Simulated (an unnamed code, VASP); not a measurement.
**MoSeS in two plane-wave programs**

Wanted: the spread between two codes on one cell, functional and k mesh. The cell is taken from a series of runs on this material, whose earlier steps may have relaxed, scaled, displaced or heated it; both programs get it as it stands.

Main program and level: unnamed code; plane waves, with VASP 6.6.1 beside it; PBEsol.

## (1) The structure

The cell holds 3 atoms: 1 Mo, 1 S and 1 Se. Its edges and angles: a = 3.363 Å, b = 3.244 Å, c = 30.400 Å, α = 90.0°, β = 90.0°, γ = 121.2°. Vacuum lies along c.

## (2) the unnamed code: zone-centre phonons, PBEsol, pair 1

The unnamed code runs on its PAW soft_1 files.

Second derivatives magnify differences that forces hide, and they need a tight electronic threshold.

input.yaml

```yaml
crystal:
  lattice:
    - [3.3632635976, 0.0, 0.0]
    - [-1.6816317988, 2.773973062, 0.0]
    - [0.0, 0.0, 30.4]
  atoms:
    - { symbol: Mo, position: [0.3311704045, 0.662340809, 0.3297317125] }
    - { symbol: S, position: [0.6678310019, 0.3356620039, 0.3789726102] }
    - { symbol: Se, position: [0.6676652603, 0.3353305205, 0.2748483088] }
  periodic: [true, true, false]
kpoints:
  mp_grid: { grid: [12, 12, 1] }
hamiltonian:
  xc: pbesol
  pseudopotentials: { kind: paw, paw: { folder: soft_1 }, xc_functional: pbe }
scf:
  occupations: { method: fixed }
output:
  eigenvalues: true
phonons:
  method: dfpt
```

Launch:

```bash
dft run input.yaml --threads 4 --pin off --max-ram 16384MiB --backend cpu --events-out ev --progress --plain --runs-dir out
```

Numbers of over 12 decimals in the logs are rounded to 6 here.

The log of the run:

```text
zone centre: on kpoints.mp_grid the ground state, and the responses unless they are solved on pairs of k-points, stand on 43 of the mesh's 144 k-points, reduced under 2 symmetry operations, with k and −k counted as one. Each operation leaves every solved displacement unchanged or reverses it
Engine: dft, aarch64-unknown-linux-gnu
Pseudopotentials: kind: paw
Pseudopotential: Mo, paw, valence charge 14, recommended cutoff 420 eV (normal), soft_1/Mo.paw
Pseudopotential: S, paw, valence charge 6, recommended cutoff 420 eV (normal), soft_1/S.paw
Pseudopotential: Se, paw, valence charge 16, recommended cutoff 420 eV (normal), soft_1/Se.paw
Functional definition: PBEsol
  exchange = pbesol_x
  correlation = pbesol_c
Crystal: 3 atoms, lattice volume = 283.620 Å³
Basis set: ecut = 420 eV, 5637 PW (Γ), exchange–correlation on 48×48×432 points (8 copies of the dense FFT grid, shifted against one another)
Bands: 22, of which v1, the nominal top of the filled ones, is band 18 counted from 1 (17 counted from 0)
Symmetry: 2 space group operations
k-points: 43 of 144 (time reversal used)
Non-local potential: Mo, projectors of the file, l = 0: 3, l = 1: 2, l = 2: 2, l = 3: 1
Non-local potential: S, projectors of the file, l = 0: 2, l = 1: 2, l = 2: 1
Non-local potential: Se, projectors of the file, l = 0: 2, l = 1: 2, l = 2: 3, l = 3: 1
PAW form: soft (Blöchl's): semilocal exchange-correlation on the pseudo side does not see the compensation charge
PAW frozen core: Mo, regenerated for the run's functional, and the local potential with it (the file was generated under x = pbe(κ = 0.804, μ = 0.219515), c = pbe(β = 0.066725))
PAW frozen core: S, regenerated for the run's functional, and the local potential with it (the file was generated under x = pbe(κ = 0.804, μ = 0.219515), c = pbe(β = 0.066725))
PAW frozen core: Se, regenerated for the run's functional, and the local potential with it (the file was generated under x = pbe(κ = 0.804, μ = 0.219515), c = pbe(β = 0.066725))
PAW one-centre angular grid: Mo, 590 points (default); XC on 64 Gauss nodes
PAW one-centre angular grid: S, 110 points (default); XC on 64 Gauss nodes
PAW one-centre angular grid: Se, 590 points (default); XC on 64 Gauss nodes
Initial density: superposition of atomic densities (neutral atoms: chi_scale 0, normalization atom)
Initial wavefunctions: pseudopotential atomic-orbital guess
Functional: x = pbesol(κ = 0.804, μ = 0.123457), c = pbesol(β = 0.046)
SCF iter   1: F=—  HF=-11210.343659 eV  |F-HF|=—  |Δ(HF+E_count)|=         —  Δρ=3.61e-2  dr2=5.75e0  ethr=3.10e-3  ⟨swp⟩=7.7  Hψ=5563  notcnv=0  defer=73
preconditioner: auto → Resta (q_TF=auto, 1.934 Å⁻¹)  ε∞=2.2  [insulator: Δε(μ)=1.454 eV  Ē_g=8.595 eV  n_scr=18 (ndim 8)  ℏωp=9.4 eV  f_vac=0.765  ε∞_Penn≈2.2  vacuum switching on, ρ_ref=5.4e-3 e/Å³]
SCF iter   2: F=—  HF=-11209.902876 eV  |F-HF|=—  |Δ(HF+E_count)|=   4.41e-1  Δρ=2.83e-2  dr2=6.79e0  ethr=3.10e-3  ⟨swp⟩=5.0  Hψ=3046  notcnv=0  defer=83
SCF iter   3: F=—  HF=-11209.078762 eV  |F-HF|=—  |Δ(HF+E_count)|=   8.24e-1  Δρ=1.05e-2  dr2=3.15e-1  ethr=3.10e-3  ⟨swp⟩=5.3  Hψ=2847  notcnv=0  defer=81
SCF iter   4: F=—  HF=-11209.012373 eV  |F-HF|=—  |Δ(HF+E_count)|=   6.64e-2  Δρ=2.95e-3  dr2=7.23e-2  ethr=8.75e-4  ⟨swp⟩=3.3  Hψ=1909  notcnv=0  defer=86
SCF iter   5: F=—  HF=-11209.012392 eV  |F-HF|=—  |Δ(HF+E_count)|=   1.85e-5  Δρ=1.86e-3  dr2=7.37e-2  ethr=2.01e-4  ⟨swp⟩=4.2  Hψ=1628  notcnv=0  defer=86
SCF iter   6: F=—  HF=-11209.006539 eV  |F-HF|=—  |Δ(HF+E_count)|=   5.85e-3  Δρ=7.73e-4  dr2=1.25e-2  ethr=2.01e-4  ⟨swp⟩=2.0  Hψ=1096  notcnv=0  defer=86
SCF iter   7: F=—  HF=-11209.006140 eV  |F-HF|=—  |Δ(HF+E_count)|=   3.99e-4  Δρ=1.40e-4  dr2=1.59e-4  ethr=3.48e-5  ⟨swp⟩=3.3  Hψ=1450  notcnv=0  defer=86
SCF iter   8: F=—  HF=-11209.006253 eV  |F-HF|=—  |Δ(HF+E_count)|=   1.13e-4  Δρ=1.18e-4  dr2=6.63e-5  ethr=4.43e-7  ⟨swp⟩=3.3  Hψ=2210  notcnv=0  defer=86
SCF iter   9: F=—  HF=-11209.006271 eV  |F-HF|=—  |Δ(HF+E_count)|=   1.83e-5  Δρ=1.35e-4  dr2=5.35e-5  ethr=1.84e-7  ⟨swp⟩=3.0  Hψ=2064  notcnv=0  defer=85
SCF iter  10: F=—  HF=-11209.006253 eV  |F-HF|=—  |Δ(HF+E_count)|=   1.83e-5  Δρ=7.15e-5  dr2=1.57e-5  ethr=1.49e-7  ⟨swp⟩=2.2  Hψ=1746  notcnv=0  defer=84
SCF iter  11: F=—  HF=-11209.006252 eV  |F-HF|=—  |Δ(HF+E_count)|=   3.79e-7  Δρ=1.47e-5  dr2=5.30e-7  ethr=4.37e-8  ⟨swp⟩=3.5  Hψ=2005  notcnv=0  defer=80
SCF iter  12: F=—  HF=-11209.006242 eV  |F-HF|=—  |Δ(HF+E_count)|=   1.06e-5  Δρ=4.93e-6  dr2=6.56e-8  ethr=1.47e-9  ⟨swp⟩=2.3  Hψ=1776  notcnv=0  defer=79
SCF iter  13: F=—  HF=-11209.006242 eV  |F-HF|=—  |Δ(HF+E_count)|=   1.06e-8  Δρ=3.42e-7  dr2=1.00e-9  ethr=1.82e-10  ⟨swp⟩=3.3  Hψ=1978  notcnv=0  defer=78
SCF iter  14: F=—  HF=-11209.006242 eV  |F-HF|=—  |Δ(HF+E_count)|=  4.29e-10  Δρ=2.00e-7  dr2=2.71e-10  ethr=2.78e-12  ⟨swp⟩=4.5  Hψ=2310  notcnv=0  defer=76
SCF iter  15: F=-11209.006242 eV  HF=-11209.006242 eV  |F-HF|=4.73e-11  |Δ(HF+E_count)|=  3.57e-10  Δρ=1.19e-7  dr2=8.37e-11  ethr=1.00e-12  ⟨swp⟩=18.7  Hψ=9194  notcnv=0
SCF 1 converged in 15 iterations: F = -11209.006242 eV  dr2 = 8.37e-11
  greatest PAW one-centre occupation: 1.000 electrons in one spin orbital (limit 2), on the Se atom at site 2 (counted from 0), in its partial waves of l = 2
DFPT response loops at Γ: preconditioner auto → none (the input reference at scf.mixing.eps_inf says where Resta's filter doesn't serve); β = 0.50; Broyden in place of MSR1
SCF converged after 15 iterations
Free energy (F): -11209.006242 eV
Harris-Foulkes:  -11209.006242 eV  (|F-HF|=4.73e-11)
Internal energy: -11209.006242 eV  (E = F + TS)
E sigma→0 (E₀):  -11209.006242 eV
Fermi energy:    -5.581971 eV
--- Per-component energies (eV) ---
  E_band       = -1100.363915
  E_kinetic    = 637.679104
  E_local      = -80889.798121  (includes V_loc(G=0)·N_el)
  E_nonlocal   = -167.912601
  E_hartree    = 40035.403838
  E_xc         = -347.477136
  E_vxc        = -391.681433  (∫ρ·V_xc dr)
  E_paw        = -5832.703763  (= ΣΔE_a)
  E_vpaw       = -359.459211  (= ΣTr[D̂ρ^β])
  E_aug_tail   = -0.000325  (compensation charges beyond the density's cutoff)
  E_ewald      = 35354.523062
  E_core_change = 1.279701  (= ΣΔE_core)
  E_smearing   = -0.000000  (= −TS)
  E_closure    = -0.000000  (closes the sum)
  Σ components = -11209.006242   (vs F -11209.006242, Δ=0.00e0)
--- Band table (eV; the first three rows and the last of 43) ---
  k-point 0: bands = [... 14 lower, -7.4718, -7.2402, -6.9222, -5.5820, -3.0956, -2.8628, -2.8204, -2.4229]
  k-point 1: bands = [... 14 lower, -7.7441, -7.3957, -6.7628, -5.6234, -3.0995, -3.0099, -2.8701, -2.7671]
  k-point 2: bands = [... 14 lower, -8.3013, -7.6825, -6.7295, -5.8356, -3.4808, -3.3107, -3.1328, -2.4937]
  k-point 42: bands = [... 14 lower, -8.7646, -8.6912, -7.3153, -6.1134, -3.9582, -3.3779, -2.6565, -1.4539]
--- Phonons (Γ-DFPT): 9 representative perturbations + reference, on 43 of 144 k-points (Σ response iterations 40) ---
  k mesh reduced under 2 symmetry operations, with k and −k counted as one. Each operation leaves every solved displacement unchanged or reverses it
  ASR residual: 2.527e-4 → 0.000e0 eV/Å²; symmetrization residual: 1.153e-5 eV/Å²
  ASR residual per site (eV/Å²): 2.53e-4 1.26e-4 5.45e-5
  Γ frequencies (cm⁻¹): 0.00 0.00 0.00 200.80 204.46 288.75 337.64 348.09 431.45
  non-analytic LO–TO correction: not included (Born effective charges unavailable; polar crystals: no LO–TO splitting at Γ)
```

Wall time 99 s (4 threads of Arm Neoverse V1, shared host); peak memory 1.3 GiB.

In the SCF lines HF is the Harris–Foulkes energy and dr2 the Hartree energy of the density residual, in eV; the loop may stop once dr2 is under the threshold and the program's other checks hold. Hψ counts applications of the Hamiltonian.

(Part 1 of 3 ends here.)

[Lines on the potential files, build, host, timing and source positions are cut from VASP's logs without a mark.]

[Logs are printed without paths, hosts, clocks, repeated set-up lines and the standing remarks that a program may print on its own settings, such as how far it seeks lower states.]

[Hosts, paths, dates, database ids (printed as entryN), source tags and the programs' standing remarks are cut or masked in the printed files.]

[VASP runs that did not converge can be left out without a line of their own.]
